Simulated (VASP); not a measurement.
# AgPt3 (Pm-3m) in VASP: vibrations by perturbation theory with LDA

Aim: the vibrations by perturbation theory of AgPt3 with LDA.

All numbers are computed with VASP 6.6.1; they aren't measurements. Logs are shortened: lines on timing, memory, paths and dates and some standing lists are left out, and cuts for length are marked.

### Step 1. The cell of the first run

Symmetry: Pm-3m, No. 221, cubic system. Conventional cell: a = 3.913 Å, b = 3.913 Å, c = 3.913 Å, α = 90.00°, β = 90.00°, γ = 90.00°. Within 3.6 Å of Ag (site symmetry m-3m) lie 12 Pt at 2.77 Å. Within 3.6 Å of Pt (site symmetry 4/mmm) lie 4 Ag at 2.77 Å and 8 Pt at 2.77 Å.

### Step 2. Vibrations by perturbation theory, LDA

INCAR reads:

```
PREC = Accurate ; ENCUT = 520
EDIFF = 1E-8 ; ISMEAR = -1
SIGMA = 0.15 ; LREAL = False
LASPH = True ; NELM = 80
ALGO = Normal ; ISIF = 2
LWAVE = False ; LCHARG = False
IBRION = 8 ; NSW = 1
```

KPOINTS reads:

```
regular mesh
0
Gamma
  12 12 12
```

POSCAR reads:

```
AgPt3
1.0
    3.9132205472      0.0000000000      0.0000000000
    0.0000000000      3.9132205472      0.0000000000
    0.0000000000      0.0000000000      3.9132205472
Ag Pt
1 3
Direct
    0.0000000000      0.0000000000      0.0000000000
    0.0000000000      0.5000000000      0.5000000000
    0.5000000000      0.0000000000      0.5000000000
    0.5000000000      0.5000000000      0.0000000000
```

Potentials or basis: VASP PAW LDA potentials, release 64 (Ag, Pt).

The run is started by

```console
> cat potpaw_LDA.64/Ag/POTCAR potpaw_LDA.64/Pt/POTCAR > POTCAR
> mpirun -np 1 vasp_std > vasp.out
```

OUTCAR:

```text
PREC = Accurate
   ENCUT = 520
   EDIFF = 1E-8
   ISMEAR = -1
   LREAL = False
   LASPH = True
   NELM = 80
   ISIF = 2
   IBRION = 8
   NSW = 1

 ion  position               nearest neighbor table
   1  0.000  0.000  0.000-   2 2.77   3 2.77   4 2.77   2 2.77   3 2.77   2 2.77   4 2.77   2 2.77
                             3 2.77   4 2.77   3 2.77   4 2.77
   2  0.000  0.500  0.500-   1 2.77   3 2.77   4 2.77   1 2.77   4 2.77   1 2.77   3 2.77   1 2.77
                             3 2.77   4 2.77   4 2.77   3 2.77
   3  0.500  0.000  0.500-   1 2.77   2 2.77   4 2.77   1 2.77   4 2.77   2 2.77   4 2.77   4 2.77
                             1 2.77   2 2.77   1 2.77   2 2.77
   4  0.500  0.500  0.000-   1 2.77   2 2.77   3 2.77   2 2.77   3 2.77   1 2.77   3 2.77   3 2.77
                             1 2.77   2 2.77   2 2.77   1 2.77

  LATTYP: Found a simple cubic cell.
 ALAT       =     3.9132205472

  Lattice vectors:

 A1 = (   3.9132205472,   0.0000000000,   0.0000000000)
 A2 = (   0.0000000000,   3.9132205472,   0.0000000000)
 A3 = (   0.0000000000,   0.0000000000,   3.9132205472)

Analysis of symmetry for initial positions (statically):
=====================================================================
 Subroutine PRICEL returns:
 Original cell was already a primitive cell.

 Routine SETGRP: Setting up the symmetry group for a
 simple cubic supercell.

 Subroutine GETGRP returns: Found 48 space group operations
 (whereof 48 operations were pure point group operations)
 out of a pool of 48 trial point group operations.

The static configuration has the point symmetry O_h .

Analysis of symmetry for dynamics (positions and initial velocities):
=====================================================================
 Subroutine PRICEL returns:
 Original cell was already a primitive cell.

 Routine SETGRP: Setting up the symmetry group for a
 simple cubic supercell.

 Subroutine GETGRP returns: Found 48 space group operations
 (whereof 48 operations were pure point group operations)
 out of a pool of 48 trial point group operations.

The dynamic configuration has the point symmetry O_h .

 Subroutine INISYM returns: Found 48 space group operations
 (whereof 48 operations are pure point group operations),
 and found     1 'primitive' translations

----------------------------------------------------------------------------------------

                                     Primitive cell

  volume of cell :      59.9243

  direct lattice vectors                    reciprocal lattice vectors
     3.913220547  0.000000000  0.000000000     0.255543992  0.000000000  0.000000000
     0.000000000  3.913220547  0.000000000     0.000000000  0.255543992  0.000000000
     0.000000000  0.000000000  3.913220547     0.000000000  0.000000000  0.255543992

  length of vectors
     3.913220547  3.913220547  3.913220547     0.255543992  0.255543992  0.255543992

  position of ions in fractional coordinates (direct lattice)
     0.000000000  0.000000000  0.000000000
     0.000000000  0.500000000  0.500000000
     0.500000000  0.000000000  0.500000000
     0.500000000  0.500000000  0.000000000

  ion indices of the primitive-cell ions
   primitive index   ion index
                 1           1
                 2           2
[... 135 lines left out ...]
      3       3.7130      2.00000
      4       3.9052      2.00000
      5       4.1325      2.00000
      6       4.1325      2.00000
[... 637 lines left out ...]
     23      13.2535      0.00000
     24      14.5971      0.00000

 [... further k-points ...]

------------------------ aborting loop because EDIFF is reached ----------------------------------------

  FORCE on cell =-STRESS in cart. coord.  units (eV):
  Direction    XX          YY          ZZ          XY          YZ          ZX
  --------------------------------------------------------------------------------------
  -------------------------------------------------------------------------------------
  Total        0.2151192      0.2151192      0.2151192      0.0000000     -0.0000000      0.0000000
  in kB        5.7515754      5.7515754      5.7515754      0.0000000     -0.0000000      0.0000000
  external PRESSURE =       5.7515754 kB  Pullay stress =       0.0000000 kB

 VOLUME and BASIS-vectors are now :
 -----------------------------------------------------------------------------
  energy-cutoff  :      520.00
  volume of cell :       59.92
      direct lattice vectors                 reciprocal lattice vectors
     3.913220547  0.000000000  0.000000000     0.255543992  0.000000000  0.000000000
     0.000000000  3.913220547  0.000000000     0.000000000  0.255543992  0.000000000
     0.000000000  0.000000000  3.913220547     0.000000000  0.000000000  0.255543992

 POSITION                                       TOTAL-FORCE (eV/Angst)
 -----------------------------------------------------------------------------------
      0.00000      0.00000      0.00000         0.000000      0.000000      0.000000
      0.00000      1.95661      1.95661         0.000000      0.000000      0.000000
      1.95661      0.00000      1.95661         0.000000      0.000000      0.000000
      1.95661      1.95661      0.00000         0.000000      0.000000      0.000000
 -----------------------------------------------------------------------------------
    total drift:                                0.000000      0.000000     -0.000000

  FREE ENERGIE OF THE ION-ELECTRON SYSTEM (eV)
  ---------------------------------------------------
  free  energy   TOTEN  =       -26.3381355140 eV

  energy  without entropy=      -26.0894953121  energy(sigma->0) =      -26.21381541

[... ionic steps 2 to 3 ...]

--------------------------------------- Ionic step        4  -------------------------------------------

------------------------ aborting loop because EDIFF is reached ----------------------------------------

[... ionic steps 5 to 6 ...]

--------------------------------------- Ionic step        7  -------------------------------------------

------------------------ aborting loop because EDIFF is reached ----------------------------------------

--------------------------------------- Ionic step        8  -------------------------------------------

 Free energy of the ion-electron system (eV)
  ---------------------------------------------------
  ---------------------------------------------------
  free energy    TOTEN  =        -0.25627170 eV

  energy without entropy =       -0.25627170

------------------------ aborting loop because EDIFF is reached ----------------------------------------

 INTERNAL STRAIN TENSOR  FOR ION    2  DIRECTION 2   (eV/Angst):
 -----------------------------------------------------------------------------
     0.02198  0.00000  0.00000
     0.00000 -0.00060  0.00000
     0.00000  0.00000  0.01423

 INTERNAL STRAIN TENSOR FOR ION    4 for displacements in x,y,z  (eV/Angst):
          X           Y           Z          XY          YZ          ZX
  --------------------------------------------------------------------------------
  x     0.00000     0.00000     0.00000     0.00000     0.00000     0.00000
  y     0.00000     0.00000     0.00000     0.00000     0.00000     0.00000
  z     0.00000     0.00000     0.00000     0.00000     0.00000     0.00000

 SECOND DERIVATIVES (NOT SYMMETRIZED)
 ------------------------------------
               1X          1Y          1Z          2X          2Y          2Z          3X          3Y          3Z          4X          4Y          4Z
  1X   -11.683749   -0.000000   -0.000000   -1.019762   -0.000000   -0.000000    6.351755    0.000000    0.000000    6.351755   -0.000000    0.000000
  1Y    -0.000000  -11.683749   -0.000000    0.000000    6.351755    0.000000   -0.000000   -1.019762   -0.000000   -0.000000    6.351755    0.000000
  1Z    -0.000000    0.000000  -11.683749    0.000000   -0.000000    6.351755   -0.000000    0.000000    6.351755    0.000000   -0.000000   -1.019762
  2X    -1.019461   -0.000000   -0.000000  -10.969629   -0.000000    0.000000    5.994545    0.000000   -0.000000    5.994545   -0.000000    0.000000
  2Y     0.000000    6.347583    0.000000    0.000000  -11.778418    0.000000    0.000000    5.996032    0.000000    0.000000   -0.565198    0.000000
  2Z     0.000000    0.000000    6.347583    0.000000    0.000000  -11.778418    0.000000    0.000000   -0.565198    0.000000    0.000000    5.996032
  3X     6.347583    0.000000    0.000000    5.996032    0.000000    0.000000  -11.778418    0.000000    0.000000   -0.565198    0.000000    0.000000
  3Y    -0.000000   -1.019461    0.000000    0.000000    5.994545    0.000000   -0.000000  -10.969629    0.000000   -0.000000    5.994545    0.000000
  3Z     0.000000    0.000000    6.347583    0.000000    0.000000   -0.565198    0.000000    0.000000  -11.778418    0.000000    0.000000    5.996032
  4X     6.347583    0.000000    0.000000    5.996032    0.000000    0.000000   -0.565198    0.000000    0.000000  -11.778418    0.000000    0.000000
  4Y     0.000000    6.347583    0.000000    0.000000   -0.565198    0.000000    0.000000    5.996032    0.000000    0.000000  -11.778418    0.000000
  4Z     0.000000    0.000000   -1.019461   -0.000000    0.000000    5.994545    0.000000   -0.000000    5.994545    0.000000    0.000000  -10.969629

 Eigenvectors and eigenvalues of the dynamical matrix
 ----------------------------------------------------

   1 f  =    6.278246 THz    39.447385 2PiTHz  209.419753 cm-1    25.964729 meV
             X         Y         Z           dx          dy          dz
      0.000000  0.000000  0.000000     0.024143   -0.066588   -0.738350
      0.000000  1.956610  1.956610     0.009706    0.038135    0.422857
      1.956610  0.000000  1.956610    -0.013827   -0.026769    0.422857
      1.956610  1.956610  0.000000    -0.013827    0.038135   -0.296826
[... 71 lines left out ...]
  12 f/i=    0.000762 THz     0.004786 2PiTHz    0.025410 cm-1     0.003150 meV
             X         Y         Z           dx          dy          dz
      0.000000  0.000000  0.000000    -0.169385   -0.352197    0.052800
      0.000000  1.956610  1.956610    -0.227907   -0.473806    0.071032
      1.956610  0.000000  1.956610    -0.227872   -0.473880    0.071032
      1.956610  1.956610  0.000000    -0.227872   -0.473806    0.071043

--------------------------------------------------------------------------------------------------------

 ELASTIC MODULI CONTR FROM IONIC RELAXATION (kBar)
 Direction    XX          YY          ZZ          XY          YZ          ZX
 --------------------------------------------------------------------------------
 XX           0.0000      0.0000      0.0000      0.0000      0.0000      0.0000
 YY           0.0000      0.0000      0.0000      0.0000      0.0000      0.0000
 ZZ           0.0000      0.0000      0.0000      0.0000      0.0000      0.0000
 XY           0.0000      0.0000      0.0000      0.0000      0.0000      0.0000
 YZ           0.0000      0.0000      0.0000      0.0000      0.0000      0.0000
 ZX           0.0000      0.0000      0.0000      0.0000      0.0000      0.0000
 --------------------------------------------------------------------------------
```

It took 12 min on 1 thread of Intel Xeon 6975P-C (Granite Rapids), shared host; peak memory 0.99 GiB.

Results:

| Property | Result |
| --- | --- |
| Highest phonon frequency at Γ | 209 cm⁻¹ |

Phonon frequencies in cm⁻¹ (negative: imaginary):
```csv
q point,frequencies
"(0.000, 0.000, 0.000)",0 0 0 125 125 125 135 135 135 209 209 209
```

Caveat: spin-orbit coupling is left out, which moves the levels of the heavy elements.

Follow-up:

The output of the VASP run above holds a warning:

```
Your highest band is occupied at some k-points! Unless you are
performing a calculation for an insulator or semiconductor, without
unoccupied bands, you have included TOO FEW BANDS!! Please increase
the parameter NBANDS in file INCAR to ensure that the highest band
is unoccupied at all k-points. It is always recommended to include
a few unoccupied bands to accelerate the convergence of
molecular-dynamics runs (even for insulators or semiconductors),
since the presence of unoccupied bands improves wavefunction
prediction and helps to suppress 'band-crossings'.
```

With 24 bands the highest one wasn't always empty. A run without an empty band can't tell whether further states should be occupied, and if they should, its results are off.

The run was repeated with this line in the INCAR, all else as before:

```
NBANDS = 34
```

The warning no longer appears.

|  | first run | second run |
| --- | --- | --- |
| lowest mode of the calculated cell (cm⁻¹) | 0 | 0 |
| highest mode of the calculated cell (cm⁻¹) | 209 | 209 |

Here the values hardly move, which could only be known by checking.

Both runs used VASP 6.6.1, the later one in a build with local bug fixes. The second took 22 min on one core of an Intel Xeon Platinum 8259CL, on a shared host.
